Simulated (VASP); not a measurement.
# How thick must a slab of Ru(0001) be?, part 2 of 3

Aim: follow surface energy, work function and relaxation of Ru(0001) with the number of layers.

VASP 6.6.1; PBE; plane waves and PAW (Ru).

So far. Step 9 (The vacuum level, layers 6): The vacuum level lies 5.01 eV above the Fermi level at the upper face; both faces agree, as the slab has next to no dipole. Step 10 (Surface relaxation, layers 7): The run ended after 12 ionic steps, 0.071 eV below its first step, once the forces on the free atoms met EDIFFG = -0.01.

## 11. The vacuum level, layers 7

Contents of INCAR:

```
SYSTEM = Ru
PREC = Normal
ENCUT = 320
EDIFF = 1E-06
NELM = 120
ISMEAR = 1
SIGMA = 0.15
LREAL = .FALSE.
ALGO = Fast
GGA = PE
NBANDS = 35
LASPH = .TRUE.
LORBIT = 11
LWAVE = .FALSE.
LCHARG = .FALSE.
KPAR = 4
IDIPOL = 3
LDIPOL = .TRUE.
DIPOL = 0.5 0.5 0.5
LVHAR = .TRUE.
LVACPOTAV = .TRUE.
```

Contents of POSCAR:

```
Ru
1.0
    2.7165857857      0.0000000000      0.0000000000
    1.3582928928      2.3526323020      0.0000000000
    0.0000000000      0.0000000000     27.8235263826
Ru
7
Direct
    0.0000000000      0.0000000000      0.2719178341
    0.6666666700      0.6666666700      0.3456873774
    0.0000000000      0.0000000000      0.4227077505
    0.6666666700      0.6666666700      0.5000000000
    0.0000000000      0.0000000000      0.5772922495
    0.6666666700      0.6666666700      0.6543126226
    0.0000000000      0.0000000000      0.7280821659
```

Contents of KPOINTS:

```
Automatic mesh
0
Gamma
15 15 1
0 0 0
```

PAW data sets: Ru (PBE family, release 64).

Run with:

```
$ mpirun -np 4 vasp_std
```

Wall time 58 s (4 MPI ranks of AMD EPYC 7R43, shared host); peak memory 0.6 GiB; 3.7 min of CPU time.

The planar average of the electrostatic potential oscillates, so the rows of the table below give means over windows of 2.1 Å about each position, cut where the curve ends. Its maxima inside the range that stand out by 2 % of the span (Å: eV): 8.6: -2.97, 10.7: -1.81, 12.8: -1.63, 15.0: -1.63, 17.1: -1.81, 19.2: -2.97. Its minima: 7.6: -21.3, 9.6: -21.9, 11.8: -21.6, 13.9: -21.6, 16.0: -21.6, 18.2: -21.9, 20.2: -21.3.

Zero at the Fermi level. Planar average of the electrostatic potential against height; means over each step:

```csv
height (Å),planar average of the electrostatic potential (eV)
1.05,4.98
3.15,4.98
5.25,4.50
7.35,-11.7
9.45,-12.9
11.55,-12.5
13.65,-12.5
15.75,-12.4
17.85,-12.6
19.95,-12.7
22.05,3.03
24.15,4.97
26.25,4.98
```

The program warns that the highest band is occupied in this run, so too few bands may distort its numbers.

The vacuum level lies 4.98 eV above the Fermi level at the upper face; both faces agree, as the slab has next to no dipole.

The program found no field-free point at its default tolerance, but its printed level agrees with the flat part of the planar average.

## 12. Relaxing the slab, layers 8

System of this step: Ru(0001). The cell holds 8 atoms: 8 Ru. Its edges and angles: a = 2.717 Å, b = 2.717 Å, c = 29.961 Å, α = 90.0°, β = 90.0°, γ = 60.0°. It derives from Ru. 8 layers of hcp Ru, cut at this functional's lattice. Vacuum lies along c.

Contents of INCAR:

```
SYSTEM = Ru
PREC = Normal
ENCUT = 320
EDIFF = 1E-06
NELM = 120
ISMEAR = 1
SIGMA = 0.15
LREAL = .FALSE.
ALGO = Fast
GGA = PE
NBANDS = 40
LASPH = .TRUE.
LORBIT = 11
LWAVE = .FALSE.
LCHARG = .FALSE.
KPAR = 4
IBRION = 2
NSW = 50
ISIF = 2
EDIFFG = -0.01
POTIM = 0.4
MAXMIX = 40
```

Contents of POSCAR:

```
Ru
1.0
    2.7165857857      0.0000000000      0.0000000000
    1.3582928928      2.3526323020      0.0000000000
    0.0000000000      0.0000000000     29.9607807797
Ru
8
Direct
    0.6666666700      0.6666666700      0.2503272500
    0.0000000000      0.0000000000      0.3216623200
    0.6666666700      0.6666666700      0.3929973900
    0.0000000000      0.0000000000      0.4643324600
    0.6666666700      0.6666666700      0.5356675400
    0.0000000000      0.0000000000      0.6070026100
    0.6666666700      0.6666666700      0.6783376800
    0.0000000000      0.0000000000      0.7496727500
```

KPOINTS is that of step 11.

Run with:

```
$ mpirun -np 4 vasp_std
```

Wall time 3.6 min (4 MPI ranks); peak memory 0.71 GiB.

The run ended after 12 ionic steps, 0.066 eV below its first step, once the forces on the free atoms met EDIFFG = -0.01.

The program warns that the highest band is occupied in this run, so too few bands may distort its numbers.

## 13. The vacuum level, layers 8

INCAR: that of step 12 with these lines changed.

```diff
@@ -16,7 +16,6 @@
 KPAR = 4
-IBRION = 2
-NSW = 50
-ISIF = 2
-EDIFFG = -0.01
-POTIM = 0.4
-MAXMIX = 40
+IDIPOL = 3
+LDIPOL = .TRUE.
+DIPOL = 0.5 0.5 0.5
+LVHAR = .TRUE.
+LVACPOTAV = .TRUE.
```

Contents of POSCAR:

```
Ru
1.0
    2.7165857857      0.0000000000      0.0000000000
    1.3582928928      2.3526323020      0.0000000000
    0.0000000000      0.0000000000     29.9607807797
Ru
8
Direct
    0.6666666700      0.6666666700      0.2524690768
    0.0000000000      0.0000000000      0.3210724948
    0.6666666700      0.6666666700      0.3925656794
    0.0000000000      0.0000000000      0.4644054019
    0.6666666700      0.6666666700      0.5355945981
    0.0000000000      0.0000000000      0.6074343206
    0.6666666700      0.6666666700      0.6789275052
    0.0000000000      0.0000000000      0.7475309232
```

KPOINTS is that of step 12.

Run with:

```
$ mpirun -np 4 vasp_std
```

The job ended after 67 s (4 MPI ranks; peak memory 0.63 GiB).

The planar average of the electrostatic potential oscillates, so the rows of the table below give means over windows of 2.14 Å about each position, cut where the curve ends. Its maxima inside the range that stand out by 2 % of the span (Å: eV): 8.6: -2.95, 10.7: -1.82, 12.8: -1.60, 15.0: -1.82, 17.1: -1.60, 19.3: -1.82, 21.4: -2.95. Its minima: 7.6: -21.3, 9.6: -21.9, 11.8: -21.7, 13.9: -21.7, 16.1: -21.7, 18.2: -21.7, 20.3: -21.9, 22.4: -21.3.

Zero at the Fermi level. Planar average of the electrostatic potential against height; means over each step:

```csv
height (Å),planar average of the electrostatic potential (eV)
1.07,4.96
3.21,4.96
5.35,4.33
7.49,-11.9
9.63,-12.7
11.77,-12.4
13.91,-12.4
16.05,-12.4
18.19,-12.4
20.33,-12.7
22.47,-11.9
24.61,4.33
26.75,4.96
28.89,4.96
```

The program warns that the highest band is occupied in this run, so too few bands may distort its numbers.

The vacuum level lies 4.96 eV above the Fermi level at the upper face; both faces agree, as the slab has next to no dipole.

The program found no field-free point at its default tolerance, but its printed level agrees with the flat part of the planar average.

## 14. Surface relaxation, layers 9

System of this step: Ru(0001). The cell holds 9 atoms: 9 Ru. Its edges and angles: a = 2.717 Å, b = 2.717 Å, c = 32.098 Å, α = 90.0°, β = 90.0°, γ = 60.0°. It derives from Ru. 9 layers of hcp Ru, cut at this functional's lattice. Vacuum lies along c.

Contents of INCAR:

```
SYSTEM = Ru
PREC = Normal
ENCUT = 320
EDIFF = 1E-06
NELM = 120
ISMEAR = 1
SIGMA = 0.15
LREAL = .FALSE.
ALGO = Fast
GGA = PE
NBANDS = 45
LASPH = .TRUE.
LORBIT = 11
LWAVE = .FALSE.
LCHARG = .FALSE.
KPAR = 4
IBRION = 2
NSW = 50
ISIF = 2
EDIFFG = -0.01
POTIM = 0.4
MAXMIX = 40
```

Contents of POSCAR:

```
Ru
1.0
    2.7165857857      0.0000000000      0.0000000000
    1.3582928928      2.3526323020      0.0000000000
    0.0000000000      0.0000000000     32.0980351768
Ru
9
Direct
    0.0000000000      0.0000000000      0.2336591600
    0.6666666700      0.6666666700      0.3002443700
    0.0000000000      0.0000000000      0.3668295800
    0.6666666700      0.6666666700      0.4334147900
    0.0000000000      0.0000000000      0.5000000000
    0.6666666700      0.6666666700      0.5665852100
    0.0000000000      0.0000000000      0.6331704200
    0.6666666700      0.6666666700      0.6997556300
    0.0000000000      0.0000000000      0.7663408400
```

KPOINTS is that of step 13.

Run with:

```
$ mpirun -np 4 vasp_std
```

Wall time 4.4 min (4 MPI ranks); peak memory 0.74 GiB; 18 min of CPU time.

The run ended after 12 ionic steps, 0.074 eV below its first step, once the forces on the free atoms met EDIFFG = -0.01.

The program warns that the highest band is occupied in this run, so too few bands may distort its numbers.

## 15. The vacuum level, layers 9

INCAR: that of step 14 with these lines changed.

```diff
@@ -16,7 +16,6 @@
 KPAR = 4
-IBRION = 2
-NSW = 50
-ISIF = 2
-EDIFFG = -0.01
-POTIM = 0.4
-MAXMIX = 40
+IDIPOL = 3
+LDIPOL = .TRUE.
+DIPOL = 0.5 0.5 0.5
+LVHAR = .TRUE.
+LVACPOTAV = .TRUE.
```

Contents of POSCAR:

```
Ru
1.0
    2.7165857857      0.0000000000      0.0000000000
    1.3582928928      2.3526323020      0.0000000000
    0.0000000000      0.0000000000     32.0980351768
Ru
9
Direct
    0.0000000000      0.0000000000      0.2357122582
    0.6666666700      0.6666666700      0.2995565195
    0.0000000000      0.0000000000      0.3663076782
    0.6666666700      0.6666666700      0.4336739645
    0.0000000000      0.0000000000      0.5000000000
    0.6666666700      0.6666666700      0.5663260355
    0.0000000000      0.0000000000      0.6336923218
    0.6666666700      0.6666666700      0.7004434805
    0.0000000000      0.0000000000      0.7642877418
```

KPOINTS is that of step 14.

Run with:

```
$ mpirun -np 4 vasp_std
```

Wall time 2.8 min (4 MPI ranks); peak memory 0.73 GiB.

The electronic loop did not meet EDIFF within NELM cycles, so this run is left out of the comparison.

## 16. Relaxing the slab, layers 10

System of this step: Ru(0001). The cell holds 10 atoms: 10 Ru. Cell: a = 2.717 Å, b = 2.717 Å, c = 34.235 Å, α = 90.0°, β = 90.0°, γ = 60.0°. It derives from Ru. 10 layers of hcp Ru, cut at this functional's lattice. Vacuum lies along c.

Contents of INCAR:

```
SYSTEM = Ru
PREC = Normal
ENCUT = 320
EDIFF = 1E-06
NELM = 120
ISMEAR = 1
SIGMA = 0.15
LREAL = .FALSE.
ALGO = Fast
GGA = PE
NBANDS = 50
LASPH = .TRUE.
LORBIT = 11
LWAVE = .FALSE.
LCHARG = .FALSE.
KPAR = 4
IBRION = 2
NSW = 50
ISIF = 2
EDIFFG = -0.01
POTIM = 0.4
MAXMIX = 40
```

Contents of POSCAR:

```
Ru
1.0
    2.7165857857      0.0000000000      0.0000000000
    1.3582928928      2.3526323020      0.0000000000
    0.0000000000      0.0000000000     34.2352895739
Ru
10
Direct
    0.6666666700      0.6666666700      0.2190721900
    0.0000000000      0.0000000000      0.2815006000
    0.6666666700      0.6666666700      0.3439290000
    0.0000000000      0.0000000000      0.4063574000
    0.6666666700      0.6666666700      0.4687858000
    0.0000000000      0.0000000000      0.5312142000
    0.6666666700      0.6666666700      0.5936426000
    0.0000000000      0.0000000000      0.6560710000
    0.6666666700      0.6666666700      0.7184994000
    0.0000000000      0.0000000000      0.7809278100
```

KPOINTS is that of step 15.

Run with:

```
$ mpirun -np 4 vasp_std
```

Wall time 3.9 min (4 MPI ranks); peak memory 0.79 GiB; 15 min of CPU time.

The run ended after 9 ionic steps, 0.077 eV below its first step, once the forces on the free atoms met EDIFFG = -0.01.

The program warns that the highest band is occupied in this run, so too few bands may distort its numbers.

## 17. The vacuum level, layers 10

INCAR: that of step 16 with these lines changed.

```diff
@@ -16,7 +16,6 @@
 KPAR = 4
-IBRION = 2
-NSW = 50
-ISIF = 2
-EDIFFG = -0.01
-POTIM = 0.4
-MAXMIX = 40
+IDIPOL = 3
+LDIPOL = .TRUE.
+DIPOL = 0.5 0.5 0.5
+LVHAR = .TRUE.
+LVACPOTAV = .TRUE.
```

Contents of POSCAR:

```
Ru
1.0
    2.7165857857      0.0000000000      0.0000000000
    1.3582928928      2.3526323020      0.0000000000
    0.0000000000      0.0000000000     34.2352895739
Ru
10
Direct
    0.6666666700      0.6666666700      0.2206724152
    0.0000000000      0.0000000000      0.2805792509
    0.6666666700      0.6666666700      0.3432004649
    0.0000000000      0.0000000000      0.4063284771
    0.6666666700      0.6666666700      0.4688079516
    0.0000000000      0.0000000000      0.5311920484
    0.6666666700      0.6666666700      0.5936715229
    0.0000000000      0.0000000000      0.6567995351
    0.6666666700      0.6666666700      0.7194207491
    0.0000000000      0.0000000000      0.7793275848
```

KPOINTS is that of step 16.

Run with:

```
$ mpirun -np 4 vasp_std
```

Wall time 86 s (4 MPI ranks); peak memory 0.74 GiB; 5.6 min of CPU time.

The program warns that the highest band is occupied in this run, so too few bands may distort its numbers.

The vacuum level lies 4.96 eV above the Fermi level at the upper face; both faces agree, as the slab has next to no dipole.

The program found no field-free point at its default tolerance, but its printed level agrees with the flat part of the planar average.

## 18. Relaxing the slab, layers 11

System of this step: Ru(0001). The cell holds 11 atoms: 11 Ru. Its edges and angles: a = 2.717 Å, b = 2.717 Å, c = 36.373 Å, α = 90.0°, β = 90.0°, γ = 60.0°. It derives from Ru. 11 layers of hcp Ru, cut at this functional's lattice. Vacuum lies along c.

Contents of INCAR:

```
SYSTEM = Ru
PREC = Normal
ENCUT = 320
EDIFF = 1E-06
NELM = 120
ISMEAR = 1
SIGMA = 0.15
LREAL = .FALSE.
ALGO = Fast
GGA = PE
NBANDS = 55
LASPH = .TRUE.
LORBIT = 11
LWAVE = .FALSE.
LCHARG = .FALSE.
KPAR = 4
IBRION = 2
NSW = 50
ISIF = 2
EDIFFG = -0.01
POTIM = 0.4
MAXMIX = 40
```

Contents of POSCAR:

```
Ru
1.0
    2.7165857857      0.0000000000      0.0000000000
    1.3582928928      2.3526323020      0.0000000000
    0.0000000000      0.0000000000     36.3725439710
Ru
11
Direct
    0.0000000000      0.0000000000      0.2061994900
    0.6666666700      0.6666666700      0.2649595900
    0.0000000000      0.0000000000      0.3237196900
    0.6666666700      0.6666666700      0.3824798000
    0.0000000000      0.0000000000      0.4412399000
    0.6666666700      0.6666666700      0.5000000000
    0.0000000000      0.0000000000      0.5587601000
    0.6666666700      0.6666666700      0.6175202000
    0.0000000000      0.0000000000      0.6762803100
    0.6666666700      0.6666666700      0.7350404100
    0.0000000000      0.0000000000      0.7938005100
```

KPOINTS is that of step 17.

Run with:

```
$ mpirun -np 4 vasp_std
```

It took 5.3 min on 4 MPI ranks; peak memory 0.87 GiB.

The run ended after 8 ionic steps, 0.069 eV below its first step, once the forces on the free atoms met EDIFFG = -0.01.

## 19. The vacuum level, layers 11

INCAR: that of step 18 with these lines changed.

```diff
@@ -16,7 +16,6 @@
 KPAR = 4
-IBRION = 2
-NSW = 50
-ISIF = 2
-EDIFFG = -0.01
-POTIM = 0.4
-MAXMIX = 40
+IDIPOL = 3
+LDIPOL = .TRUE.
+DIPOL = 0.5 0.5 0.5
+LVHAR = .TRUE.
+LVACPOTAV = .TRUE.
```

Contents of POSCAR:

```
Ru
1.0
    2.7165857857      0.0000000000      0.0000000000
    1.3582928928      2.3526323020      0.0000000000
    0.0000000000      0.0000000000     36.3725439710
Ru
11
Direct
    0.0000000000      0.0000000000      0.2076742480
    0.6666666700      0.6666666700      0.2641598254
    0.0000000000      0.0000000000      0.3230271086
    0.6666666700      0.6666666700      0.3823678313
    0.0000000000      0.0000000000      0.4411776273
    0.6666666700      0.6666666700      0.5000000000
    0.0000000000      0.0000000000      0.5588223727
    0.6666666700      0.6666666700      0.6176321687
    0.0000000000      0.0000000000      0.6769728914
    0.6666666700      0.6666666700      0.7358401746
    0.0000000000      0.0000000000      0.7923257520
```

KPOINTS is that of step 18.

Run with:

```
$ mpirun -np 4 vasp_std
```

It took 2.9 min on 4 MPI ranks; peak memory 0.84 GiB; 12 min of CPU time.

The vacuum level lies 4.97 eV above the Fermi level at the upper face; both faces agree, as the slab has next to no dipole.

The program found no field-free point at its default tolerance, but its printed level agrees with the flat part of the planar average.

## 20. Relaxing the slab, layers 12

System of this step: Ru(0001). The cell holds 12 atoms: 12 Ru. Cell: a = 2.717 Å, b = 2.717 Å, c = 38.510 Å, α = 90.0°, β = 90.0°, γ = 60.0°. It derives from Ru. 12 layers of hcp Ru, cut at this functional's lattice. Vacuum lies along c.

Contents of INCAR:

```
SYSTEM = Ru
PREC = Normal
ENCUT = 320
EDIFF = 1E-06
NELM = 120
ISMEAR = 1
SIGMA = 0.15
LREAL = .FALSE.
ALGO = Fast
GGA = PE
NBANDS = 60
LASPH = .TRUE.
LORBIT = 11
LWAVE = .FALSE.
LCHARG = .FALSE.
KPAR = 4
IBRION = 2
NSW = 50
ISIF = 2
EDIFFG = -0.01
POTIM = 0.4
MAXMIX = 40
```

Contents of POSCAR:

```
Ru
1.0
    2.7165857857      0.0000000000      0.0000000000
    1.3582928928      2.3526323020      0.0000000000
    0.0000000000      0.0000000000     38.5097983681
Ru
12
Direct
    0.6666666700      0.6666666700      0.1947556300
    0.0000000000      0.0000000000      0.2502546100
    0.6666666700      0.6666666700      0.3057535800
    0.0000000000      0.0000000000      0.3612525600
    0.6666666700      0.6666666700      0.4167515400
    0.0000000000      0.0000000000      0.4722505100
    0.6666666700      0.6666666700      0.5277494900
    0.0000000000      0.0000000000      0.5832484600
    0.6666666700      0.6666666700      0.6387474400
    0.0000000000      0.0000000000      0.6942464200
    0.6666666700      0.6666666700      0.7497453900
    0.0000000000      0.0000000000      0.8052443700
```

KPOINTS is that of step 19.

Run with:

```
$ mpirun -np 4 vasp_std
```

It took 8.5 min on 4 MPI ranks; peak memory 0.94 GiB.

The run ended after 9 ionic steps, 0.071 eV below its first step, once the forces on the free atoms met EDIFFG = -0.01.

## 21. The vacuum level, layers 12

INCAR: that of step 20 with these lines changed.

```diff
@@ -16,7 +16,6 @@
 KPAR = 4
-IBRION = 2
-NSW = 50
-ISIF = 2
-EDIFFG = -0.01
-POTIM = 0.4
-MAXMIX = 40
+IDIPOL = 3
+LDIPOL = .TRUE.
+DIPOL = 0.5 0.5 0.5
+LVHAR = .TRUE.
+LVACPOTAV = .TRUE.
```

Contents of POSCAR:

```
Ru
1.0
    2.7165857857      0.0000000000      0.0000000000
    1.3582928928      2.3526323020      0.0000000000
    0.0000000000      0.0000000000     38.5097983681
Ru
12
Direct
    0.6666666700      0.6666666700      0.1961730244
    0.0000000000      0.0000000000      0.2494581268
    0.6666666700      0.6666666700      0.3051286120
    0.0000000000      0.0000000000      0.3611200081
    0.6666666700      0.6666666700      0.4166264257
    0.0000000000      0.0000000000      0.4721433463
    0.6666666700      0.6666666700      0.5278566537
    0.0000000000      0.0000000000      0.5833735743
    0.6666666700      0.6666666700      0.6388799919
    0.0000000000      0.0000000000      0.6948713880
    0.6666666700      0.6666666700      0.7505418732
    0.0000000000      0.0000000000      0.8038269756
```

KPOINTS is that of step 20.

Run with:

```
$ mpirun -np 4 vasp_std
```

It took 3.3 min on 4 MPI ranks; peak memory 0.89 GiB; 13 min of CPU time.

## A check: too few bands

The log of the work-function run of Ru at PBE with 8 atoms has this warning:

```text
 -----------------------------------------------------------------------------
|                                                                             |
|               ----> ADVICE to this user running VASP <----                  |
|                                                                             |
|     Your highest band is occupied at some k-points! Unless you are          |
|     performing a calculation for an insulator or semiconductor, without     |
|     unoccupied bands, you have included TOO FEW BANDS!! Please increase     |
|     the parameter NBANDS in file INCAR to ensure that the highest band      |
|     is unoccupied at all k-points. It is always recommended to include      |
|     a few unoccupied bands to accelerate the convergence of                 |
|     molecular-dynamics runs (even for insulators or semiconductors),        |
|     since the presence of unoccupied bands improves wavefunction            |
|     prediction and helps to suppress 'band-crossings'.                      |
|                                                                             |
 -----------------------------------------------------------------------------
```

With 40 bands, the top one holds electrons at some k points. With no empty band above it, the run can't tell whether further states should hold some too. If they should, the Fermi level and all that follows from it are off.

The log of the same run has this warning:

```text
 -----------------------------------------------------------------------------
|                                                                             |
|           W    W    AA    RRRRR   N    N  II  N    N   GGGG   !!!           |
|           W    W   A  A   R    R  NN   N  II  NN   N  G    G  !!!           |
|           W    W  A    A  R    R  N N  N  II  N N  N  G       !!!           |
|           W WW W  AAAAAA  RRRRR   N  N N  II  N  N N  G  GGG   !            |
|           WW  WW  A    A  R   R   N   NN  II  N   NN  G    G                |
|           W    W  A    A  R    R  N    N  II  N    N   GGGG   !!!           |
|                                                                             |
|     Did not find any points to average over, which means that no vacuum     |
|     field-free region was found. Please increase the size of  your cell     |
|     in the dimension of the dipole correction to obtain accurate            |
|     workfunction values.                                                    |
|                                                                             |
 -----------------------------------------------------------------------------
```

Levels are measured from the potential in the vacuum, so it has to be flat there. Widening the vacuum shows whether it was wide enough.

The rerun has more bands and has 16 Å more vacuum, with the slab unchanged. Changes to INCAR:

```diff
-NBANDS = 40
+NBANDS = 64
```

The runs of the test:

| run | bands | cell height (Å) | work function, upper face (eV) | wall time |
| --- | --- | --- | --- | --- |
| first run | 40 | 30.0 | 4.956 | 67 s |
| the same again | 40 | 30.0 | 4.956 | 34 s |
| test | 56 | 38.0 | 4.963 | 51 s |
| rerun | 64 | 46.0 | 4.963 | 54 s |

The last two rows agree within 0.001 eV, so these results are converged in these settings to about that. The warning on the bands is gone from the rerun's log. The rerun's log still has the warning on the vacuum. The first run was on 4 MPI ranks of AMD EPYC 7R43 (Zen 3), shared host. The new runs used another build of VASP 6.6.1, on 4 MPI ranks of AMD EPYC (Zen 5) in a virtual machine, shared host.

Other runs of this study shared this setting, and were rerun too:

| run | quantity | first | rerun | wall time, on various hosts |
| --- | --- | --- | --- | --- |
| PBE work-function run, third cell vector 25.686 Å | work function, upper face (eV) | 5.013 | 5.014 | 37 s (4 ranks) → 40 s (4 ranks) |
| PBE work-function run, third cell vector 27.824 Å | work function, upper face (eV) | 4.978 | 4.978 | 58 s (4 ranks) → 37 s (4 ranks) |
| PBE work-function run, third cell vector 34.235 Å | work function, upper face (eV) | 4.965 | 4.967 | 86 s (4 ranks) → 2.3 min (4 ranks) |

The work function at the upper face goes from 4.956 to 4.963 eV (+0.2 %). The other numbers above are still those of the first settings.

(Continued in part 3 of 3.)

[Lines on the potential files, build, host, timing and source positions are cut from VASP's logs without a mark.]

[Logs are printed without paths, hosts, clocks, repeated set-up lines and the standing remarks that a program may print on its own settings, such as how far it seeks lower states.]

[Hosts, paths, dates, database ids (printed as entryN), source tags and the programs' standing remarks are cut or masked in the printed files.]

[Runs that stopped without an error message from VASP are left out.]

[In band tables of VASP the shares of atoms and orbitals are scaled to a sum of 1 inside the atoms' spheres.]
